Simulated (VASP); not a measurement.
MgO:

```
CELL_PARAMETERS angstrom
3.68045 0.00000 0.00000
-1.84023 3.18737 0.00000
0.00000 0.00000 3.74903
ATOMIC_POSITIONS crystal
Mg 0.66667 0.33333 0.75000
Mg 0.33333 0.66667 0.25000
O 0.66667 0.33333 0.25000
O 0.33333 0.66667 0.75000
```

This cell differs from its parent crystal: ratio of the length along z to the lengths across it x 0.85, volume and fractional coordinates fixed.

Base run:

| Property | Result |
| --- | --- |
| Program | VASP 6.6.1 |
| Functional | LDA |
| Potentials or basis | VASP PAW LDA potentials, release 64 (Mg, O) |
| Cutoff | 520 eV |
| k mesh | 12 × 12 × 6 |
| Occupations | gaussian, width 0.05 eV |
| Spin | no spin polarisation |

Its results: band gap on the k mesh 3.39 eV, indirect (least direct gap 3.48 eV); pressure 3.8 GPa.

Task: The run is repeated on the same cell with these changes: potentials or basis from VASP PAW LDA potentials, release 64 (Mg, O) to VASP PAW LDA potentials, release 64 (Mg_sv, O); cutoff from 520 eV to 600 eV; further incar settings from ALGO = Normal; EDIFF = 1e-06; NBANDS = 16 to ALGO = Normal; EDIFF = 1e-06; NBANDS = 24; valence electrons from 16 to 32. What comes out?

Result: Band gap on the k mesh 3.41 eV, indirect (least direct gap 3.49 eV); pressure 5.8 GPa.

Caveats: the cutoff is under 1.25 times the usual one of these potentials, so pressure, stress and relaxed cells hold a basis-set (Pulay) error (some runs).

A k mesh can miss the band edges.

Follow-up:

There is a fault in the input of one of the VASP runs behind these results (MgO, LDA, 12×12×6 mesh, Mg_sv). ENCUT = 600 eV leaves little margin over the default cutoff (ENMAX) of the Mg_sv potential. An incomplete basis shows most in the stress, where it acts as a false pressure (Pulay stress), and so also in a relaxed cell. The usual choice for stresses is about 1.3 times the largest ENMAX.

So the calculation was run again with this line in the INCAR, and nothing else changed:

```
ENCUT = 650
```

|  | first run | second run |
| --- | --- | --- |
| pressure (GPa) | 5.80 | 5.48 |
| gap on the k mesh (eV) | 3.41 | 3.41 |

With the change the pressure falls by 0.32 GPa. As far as this setting goes, the second run's values are the better ones. The other settings and the input cell are as before, and weren't tested.

Both runs used VASP 6.6.1, the later one in a build with local bug fixes that don't change this comparison. The second took 59 s on one core of an Intel Xeon Platinum 8375C, on a shared host.

The runs were launched with `mpirun -np 1 vasp_std > vasp.out`.
